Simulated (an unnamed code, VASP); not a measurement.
# Cross-check of PtSeS between VASP and the unnamed code, part 2 of 2

Aim: how closely do two programs agree when they are given the same cell, functional and k mesh? The cell is taken from a series of runs on this material, whose earlier steps may have relaxed, scaled, displaced or heated it; both programs get it as it stands.

VASP 6.6.1 and the unnamed code.

So far: The starting structure; VASP: dielectric response, LDA.

## 3. The unnamed code: dielectric response, LDA

Level of this step: the unnamed code beside VASP: Kohn-Sham DFT, plane waves, LDA (unnamed code).

The unnamed code runs on its default PAW (the set named soft_2) files.

The same cell, functional (in two slightly different forms) and mesh now go to the unnamed code, which takes its cutoff from its data sets.

input.yaml

```yaml
crystal:
  lattice:
    - [3.6824833998, 0.0, 0.0]
    - [-1.8412416999, 3.1891241733, 0.0]
    - [0.0, 0.0, 5.42638]
  atoms:
    - { symbol: Pt, position: [0.3333333333, 0.6666666667, 0.008069] }
    - { symbol: Se, position: [0.0, 0.0, 0.76167] }
    - { symbol: S, position: [0.6666666667, 0.3333333333, 0.230261] }
kpoints:
  mp_grid: { grid: [6, 6, 4] }
hamiltonian:
  xc: lda
scf:
  occupations: { method: fixed }
dielectric: {}
```

Run with:

```console
> dft run input.yaml --threads 4 --pin off --max-ram 7372MiB --backend cpu --events-out ev --progress --plain --runs-dir out
```

Numbers of over 12 decimals in the logs are rounded to 6 here.

What it wrote:

```text
Engine: dft, aarch64-unknown-linux-gnu
Pseudopotentials: kind: paw
Pseudopotential: Pt, paw, valence charge 18, recommended cutoff 420 eV (normal), Pt.paw
Pseudopotential: Se, paw, valence charge 16, recommended cutoff 420 eV (normal), Se.paw
Pseudopotential: S, paw, valence charge 6, recommended cutoff 420 eV (normal), S.paw
Functional definition: SPW92
  exchange = slater_x
  correlation = pw_c
Crystal: 3 atoms, lattice volume = 63.727 Å³
Basis set: ecut = 420 eV, 1243 PW (Γ), exchange–correlation on 50×50×80 points (8 copies of the dense FFT grid, shifted against one another)
Bands: 24, of which v1, the nominal top of the filled ones, is band 20 counted from 1 (19 counted from 0)
Symmetry: 6 space group operations
k-points: 47 of 144 (irreducible under 2 space group operations, time reversal used)
Non-local potential: Pt, projectors of the file, l = 0: 3, l = 1: 2, l = 2: 2, l = 3: 1
Non-local potential: Se, projectors of the file, l = 0: 2, l = 1: 2, l = 2: 3, l = 3: 1
Non-local potential: S, projectors of the file, l = 0: 2, l = 1: 2, l = 2: 2
PAW form: soft (Blöchl's): semilocal exchange-correlation on the pseudo side does not see the compensation charge
PAW frozen core: Pt, regenerated for the run's functional, and the local potential with it (the file was generated under x = pbe(κ = 0.804, μ = 0.219515), c = pbe(β = 0.066725))
PAW frozen core: Se, regenerated for the run's functional, and the local potential with it (the file was generated under x = pbe(κ = 0.804, μ = 0.219515), c = pbe(β = 0.066725))
PAW frozen core: S, regenerated for the run's functional, and the local potential with it (the file was generated under x = pbe(κ = 0.804, μ = 0.219515), c = pbe(β = 0.066725))
PAW one-centre angular grid: Pt, 590 points (default); XC on 64 Gauss nodes
PAW one-centre angular grid: Se, 590 points (default); XC on 64 Gauss nodes
PAW one-centre angular grid: S, 110 points (default); XC on 64 Gauss nodes
Initial density: superposition of atomic densities (neutral atoms: chi_scale 0, normalization atom), corrected by the library's trained network
Initial wavefunctions: pseudopotential atomic-orbital guess
Functional: x = slater, c = lda
SCF iter   1: F=—  HF=-18498.881207 eV  |F-HF|=—  |Δ(HF+E_count)|=         —  Δρ=5.14e-3  dr2=1.29e-2  ethr=1.77e-3  ⟨swp⟩=4.1  Hψ=4290  notcnv=0  defer=92
preconditioner: auto → Resta (q_TF=auto, 2.525 Å⁻¹)  ε∞=6.8  [insulator: Δε(μ)=0.391 eV  Ē_g=9.035 eV  n_scr=22 (ndim 8)  ℏωp=21.8 eV  f_vac=0.058  ε∞_Penn≈6.8]
SCF iter   2: F=—  HF=-18498.879433 eV  |F-HF|=—  |Δ(HF+E_count)|=   1.77e-3  Δρ=2.67e-3  dr2=2.67e-3  ethr=3.22e-5  ⟨swp⟩=2.0  Hψ=1841  notcnv=0  defer=94
SCF iter   3: F=—  HF=-18498.878931 eV  |F-HF|=—  |Δ(HF+E_count)|=   5.01e-4  Δρ=7.51e-4  dr2=4.16e-4  ethr=6.67e-6  ⟨swp⟩=2.1  Hψ=1647  notcnv=0  defer=94
SCF iter   4: F=—  HF=-18498.878886 eV  |F-HF|=—  |Δ(HF+E_count)|=   4.48e-5  Δρ=2.34e-4  dr2=4.72e-5  ethr=1.04e-6  ⟨swp⟩=2.1  Hψ=1528  notcnv=0  defer=59
SCF iter   5: F=—  HF=-18498.878884 eV  |F-HF|=—  |Δ(HF+E_count)|=   2.90e-6  Δρ=8.81e-5  dr2=8.33e-6  ethr=1.18e-7  ⟨swp⟩=2.4  Hψ=1646  notcnv=0
SCF iter   6: F=—  HF=-18498.878882 eV  |F-HF|=—  |Δ(HF+E_count)|=   1.67e-6  Δρ=2.97e-5  dr2=9.04e-7  ethr=2.08e-8  ⟨swp⟩=2.7  Hψ=1833  notcnv=0
SCF iter   7: F=—  HF=-18498.878883 eV  |F-HF|=—  |Δ(HF+E_count)|=   7.65e-7  Δρ=1.39e-5  dr2=1.78e-7  ethr=2.26e-9  ⟨swp⟩=2.0  Hψ=1878  notcnv=0
SCF iter   8: F=—  HF=-18498.878883 eV  |F-HF|=—  |Δ(HF+E_count)|=   9.48e-9  Δρ=3.51e-6  dr2=1.40e-8  ethr=4.44e-10  ⟨swp⟩=2.6  Hψ=1866  notcnv=0
SCF iter   9: F=—  HF=-18498.878883 eV  |F-HF|=—  |Δ(HF+E_count)|=   2.98e-9  Δρ=7.78e-7  dr2=6.13e-10  ethr=3.50e-11  ⟨swp⟩=2.6  Hψ=1554  notcnv=0
SCF iter  10: F=-18498.878883 eV  HF=-18498.878883 eV  |F-HF|=7.28e-12  |Δ(HF+E_count)|=  1.24e-10  Δρ=1.59e-7  dr2=2.28e-11  ethr=1.00e-12  ⟨swp⟩=3.6  Hψ=3221  notcnv=0
SCF 1 converged in 10 iterations: F = -18498.878883 eV  dr2 = 2.28e-11
  greatest PAW one-centre occupation: 1.000 electrons in one spin orbital (limit 2), on the Se atom at site 1 (counted from 0), in its partial waves of l = 2
NSCF: frozen V_eff on 47 k-points
NSCF: frozen V_eff on 47 k-points
[...]
DFPT response loops at Γ: preconditioner auto → Resta (q_TF=auto, 2.525 Å⁻¹)  ε∞=12.4 (no band partly filled); β = 1.00, the filter's whole step (`scf.mixing.beta` (0.50) is not read by the response loops at its default; to damp them type it under 1.00, their step now; it binds the ground state too); Broyden in place of MSR1
── the response to a field inside a basis, on 16×16×10 k-points: an SCF that follows is theirs, and a resumed run solves both again ──
Bands: 21, of which v1, the nominal top of the filled ones, is band 20 counted from 1 (19 counted from 0)
k-points: 680 of 2560 (irreducible under 2 space group operations, time reversal used)
Initial density: handed on by an earlier stage of this run
Initial wavefunctions: pseudopotential atomic-orbital guess (no wavefunctions were taken with the density)
Eigensolver: Dense (680 Hₖ)
SCF iter   1: F=—  HF=-18498.871850 eV  |F-HF|=—  |Δ(HF+E_count)|=         —  Δρ=2.90e-4  dr2=2.56e-5  ethr=1.00e-1
preconditioner: auto → Resta (q_TF=auto, 2.525 Å⁻¹)  ε∞=12.1  [insulator: Δε(μ)=0.307 eV  Ē_g=6.544 eV  n_scr=22 (ndim 8)  ℏωp=21.8 eV  f_vac=0.054  ε∞_Penn≈12.1]
SCF iter   2: F=—  HF=-18498.871845 eV  |F-HF|=—  |Δ(HF+E_count)|=   4.80e-6  Δρ=1.48e-4  dr2=3.54e-6  ethr=6.40e-8
SCF iter   3: F=—  HF=-18498.871845 eV  |F-HF|=—  |Δ(HF+E_count)|=   2.86e-7  Δρ=5.53e-5  dr2=6.15e-7  ethr=8.85e-9
SCF iter   4: F=-18498.871845 eV  HF=-18498.871845 eV  |F-HF|=1.25e-8  |Δ(HF+E_count)|=   4.13e-8  Δρ=7.98e-6  dr2=3.34e-8  ethr=1.54e-9
SCF 1 converged in 4 iterations: F = -18498.871845 eV  dr2 = 3.34e-8
DFPT response loops at Γ: preconditioner auto → Resta (q_TF=auto, 2.525 Å⁻¹)  ε∞=14.0 (no band partly filled); β = 1.00, the filter's whole step (`scf.mixing.beta` (0.50) is not read by the response loops at its default; to damp them type it under 1.00, their step now; it binds the ground state too); Broyden in place of MSR1
SCF converged after 10 iterations
Free energy (F): -18498.878883 eV
Harris-Foulkes:  -18498.878883 eV  (|F-HF|=7.28e-12)
Internal energy: -18498.878883 eV  (E = F + TS)
E sigma→0 (E₀):  -18498.878883 eV
Fermi energy:    10.064392 eV
--- Per-component energies (eV) ---
  E_band       = -718.449795
  E_kinetic    = 860.589939
  E_local      = -5622.105295  (includes V_loc(G=0)·N_el)
  E_nonlocal   = -352.762542
  E_hartree    = 2485.544584
  E_xc         = -458.879585
  E_vxc        = -487.231639  (∫ρ·V_xc dr)
  E_paw        = -11573.694884  (= ΣΔE_a)
  E_vpaw       = -88.029016  (= ΣTr[D̂ρ^β])
  E_aug_tail   = -0.000426  (compensation charges beyond the density's cutoff)
  E_ewald      = -3840.405104
  E_core_change = 2.834429  (= ΣΔE_core)
  E_smearing   = -0.000000  (= −TS)
  E_closure    = 0.000000  (closes the sum)
  Σ components = -18498.878883   (vs F -18498.878883, Δ=0.00e0)
--- Band table (eV; the first three rows and the last of 47) ---
  k-point 0: bands = [... 16 lower, 7.9962, 9.2143, 9.2143, 10.0644, 12.0470, 12.0470, 14.2288, 14.6173]
  k-point 1: bands = [... 16 lower, 7.9056, 9.1171, 9.1171, 9.2811, 12.2431, 12.2431, 14.7331, 15.3066]
  k-point 2: bands = [... 16 lower, 7.6157, 8.6929, 9.0268, 9.0268, 12.4429, 12.4429, 15.1526, 16.1615]
  k-point 46: bands = [... 16 lower, 7.0966, 7.2698, 8.0683, 8.5737, 11.1824, 11.8569, 15.1542, 16.8836]
--- Dielectric response (ions clamped): 3 representative field directions + reference, inside a basis on a mesh of 2560 k-points (Σ response iterations 21) ---
  ε∞ (high-frequency dielectric tensor):
       22.858170     0.000000    -0.000000
        0.000000    22.858170     0.000000
       -0.000000     0.000000    14.321216
  Born effective charges Z* (e; rows j = field, columns β = displacement):
    site 0:
         2.86744    0.00000   -0.00000
         0.00000    2.86744    0.00000
        -0.00000    0.00000   -0.25592
    site 1:
        -0.89276   -0.00000   -0.00000
        -0.00000   -0.89276   -0.00000
        -0.00000   -0.00000    0.50202
    site 2:
        -1.97468   -0.00000    0.00000
        -0.00000   -1.97468   -0.00000
         0.00000   -0.00000   -0.24610
  Z* charge neutrality: 1.892e-3 e pre-enforcement
  solved inside a basis spanned on kpoints, on 16×16×10 k-points: ε∞ is read to err by 1.2e-1, Z* by 2.0e-2 e (field_mesh: kpoints solves on kpoints); Z* is corrected for what the basis lacks
```

The job ended after 100 s (4 threads of Arm Neoverse V1, shared host; peak memory 3.2 GiB).

## 4. Side by side

Known differences besides the potentials themselves: the two LDA forms differ slightly; fixed occupations in the unnamed code, narrow Gaussian smearing in VASP; VASP's response is taken on the typed mesh, the unnamed code refines its own for the field response alone; the data sets hold 40 valence electrons in the unnamed code (on its default PAW (the set named soft_2) files) and 22 in VASP; the cutoff is 420 eV in the unnamed code and 400 eV in VASP; VASP's log shows a relativistic correction to its local exchange, the unnamed code's none. Total energies have different zeros and are not compared.

Both answers:

| quantity | unnamed code | VASP | difference |
| --- | --- | --- | --- |
| ε∞ xx | 22.86 | 22.28 | +2.60 % |
| ε∞ yy | 22.86 | 22.28 | +2.60 % |
| ε∞ zz | 14.32 | 11.95 | +19.89 % |

## 5. What came out

| Item | Value |
| --- | --- |
| difference in ε∞ zz (dielectric response, LDA) | 20 % |

The difference in ε∞ zz is 20 % (dielectric response, LDA), beyond the 5 % picked in this series as the mark of a large difference. The data sets hold unlike numbers of valence electrons (40 in the unnamed code and 22 in VASP), so part of the differences may come from the potentials. What causes the difference of the dielectric response, LDA pair stays open here. Such differences can come from data sets, numerical settings and the points named under the comparisons, not from the functional's error against experiment.

## Correction: too coarse a k mesh for the dielectric tensor

The run discussed here is from an earlier part, so its input isn't shown above.

The dielectric tensor of VASP's dielectric run of PtSeS at LDA comes from a 6×6×4 mesh. It converges far more slowly with the k mesh than the energy does, because the transitions with the least energy weigh most and often lie in a small part of the zone. VASP doesn't warn of that, so only denser meshes can show it.

The rerun has a denser mesh. Changes to INCAR:

```diff
-KPAR = 2
+KPAR = 1
```

KPOINTS:

```
Automatic mesh
0
Gamma
24 24 16
0 0 0
```

VASP rounds the bands to 24 for these ranks. The runs side by side:

| run | k mesh | ε∞ xx | ε∞ zz |
| --- | --- | --- | --- |
| first run | 6×6×4 | 22.280 | 11.946 |
| the same again | 6×6×4 | 22.280 | 11.946 |
| test | 9×9×6 | 22.909 | 13.577 |
| test | 12×12×8 | 23.227 | 15.513 |
| test | 18×18×12 | 22.999 | 14.363 |
| rerun | 24×24×16 | 23.018 | 14.438 |

The last step of the series changes these results by at most 0.076 in ε∞, which is about how well the rerun is converged in this setting. The first run was on 2 MPI ranks of Intel Xeon Platinum 8488C (Sapphire Rapids), shared host. The new runs used another build of VASP 6.6.1, on 8 MPI ranks of AMD EPYC (Zen 4) in a virtual machine, shared host.

ε∞ xx goes from 22.280 to 23.018 (+3.3 %) and ε∞ zz goes from 11.946 to 14.438 (+20.9 %). The new values replace the first ones. The other numbers above are still those of the first settings.

Beside the unnamed code, whose run is unchanged and keeps its own mesh (differences are the unnamed code less VASP):

| quantity | unnamed code | VASP, first | VASP, rerun | difference, first | difference, rerun |
| --- | --- | --- | --- | --- | --- |
| ε∞ xx | 22.858 | 22.280 | 23.018 | +0.578 | -0.160 |
| ε∞ zz | 14.321 | 11.946 | 14.438 | +2.376 | -0.117 |

The rerun lies closer to the unnamed code in every row, so VASP's set-up was at least part of the first difference there.

[Lines on the potential files, build, host, timing and source positions are cut from VASP's logs without a mark.]

[Logs are printed without paths, hosts, clocks, repeated set-up lines and the standing remarks that a program may print on its own settings, such as how far it seeks lower states.]

[Hosts, paths, dates, database ids (printed as entryN), source tags and the programs' standing remarks are cut or masked in the printed files.]

[VASP runs that did not converge can be left out without a line of their own.]
